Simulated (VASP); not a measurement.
A run of VASP 6.6.1 is set up as follows.

File POSCAR:

```
PbSe
1.0
    0.0000000000      3.0606500000      3.0606500000
    3.0606500000      0.0000000000      3.0606500000
    3.0606500000      3.0606500000      0.0000000000
Pb Se
1 1
Direct
    0.0000000000      0.0000000000      0.0000000000
    0.5000000000      0.5000000000      0.5000000000
```

The input INCAR.step1:

```
SYSTEM = PbSe
  PREC = Accurate
  ENCUT = 450
  EDIFF = 1E-8
  ISMEAR = 0
  SIGMA = 0.01
  LREAL = .False.
  LASPH = .True.
  NELM = 100
  ALGO = Fast
  LWAVE = .True.
  LCHARG = .False.
  GGA = PE
```

INCAR.step2

```
SYSTEM = PbSe
  PREC = Accurate
  ENCUT = 450
  EDIFF = 1E-8
  ISMEAR = 0
  SIGMA = 0.01
  LREAL = .False.
  LASPH = .True.
  NELM = 1
  ALGO = Exact
  LWAVE = .True.
  LCHARG = .False.
  GGA = PE
  NBANDS = 43
  LOPTICS = .True.
  ISTART = 1
```

INCAR.step3

```
SYSTEM = PbSe
  PREC = Accurate
  ENCUT = 450
  EDIFF = 1E-8
  ISMEAR = 0
  SIGMA = 0.01
  LREAL = .False.
  LASPH = .True.
  ALGO = EVGW0
  LWAVE = .False.
  LCHARG = .False.
  GGA = PE
  NELMGW = 1
  NBANDS = 43
  ENCUTGW = 140
  NOMEGA = 50
  PRECFOCK = Fast
  ISTART = 1
  NBANDSGW = 19
```

File KPOINTS:

```
regular mesh
0
Gamma
  4 4 4
  0 0 0
```

Potentials or basis: VASP PAW PBE potentials, release 64 (Pb_d_GW, Se_GW).

Command:

```sh
$ cat potpaw_PBE.64/Pb_d_GW/POTCAR potpaw_PBE.64/Se_GW/POTCAR > POTCAR
$ cp INCAR.step1 INCAR
$ mpirun -np 1 vasp_std > vasp.out
$ cp INCAR.step2 INCAR
$ mpirun -np 1 vasp_std > vasp.out
$ cp INCAR.step3 INCAR
$ mpirun -np 1 vasp_std > vasp.out
```

Problem. What does it give for the quasiparticle gap?

Solution. 1.01 eV.

Problem. Predict the least direct quasiparticle gap.

Solution. 1.01 eV.

Problem. Estimate the band gap on the k mesh, mean-field level.

Solution. 0.29 eV, direct.

Caveat: the k mesh is coarse (spacing up to 0.44 Å⁻¹), so the values aren't converged; screening cutoff and mesh are small and nothing is extrapolated, so the quasiparticle values aren't converged; spin-orbit coupling is left out, which as a rule narrows the gap of such compounds by several tenths of an eV. A k mesh can miss the band edges.

Checking the settings:

The output of the VASP run above holds a warning:

```
Automatic setting of frequency mesh for GW failed. Frequency mesh
properly not suitable for determining QP energies. Consider
increasing number of kpoints.
```

The frequency grid, with NOMEGA = 50 and OMEGAMAX left to VASP, is too coarse for a Kohn–Sham gap of 0.29 eV. The warning speaks of k-points, but it appears when OMEGAMAX/NOMEGA is more than about half the Kohn–Sham gap, and a denser frequency grid ends it on the same k mesh.

So the calculation was run again with these lines in the INCAR, and nothing else changed:

```
NOMEGA = 240
OMEGAMAX = 30
```

The warning no longer appears. A third run, with NOMEGA = 368, tests whether that is enough.

|  | first run | second run | third run |
| --- | --- | --- | --- |
| quasiparticle gap (eV) | 1.01 | 0.40 | 0.39 |

The coarse grid made the gap 0.61 eV wider than the second run's. Refining further moves it by only 0.01 eV, so about 0.39 eV is the value to keep from these settings. The k mesh, the bands and the response cutoff are unchanged, so this says nothing about their convergence.

All runs used VASP 6.6.1, the later ones in a build with local bug fixes that don't change this comparison. The second took 147 s on one core of an Intel Xeon 6975P-C, on a shared host.
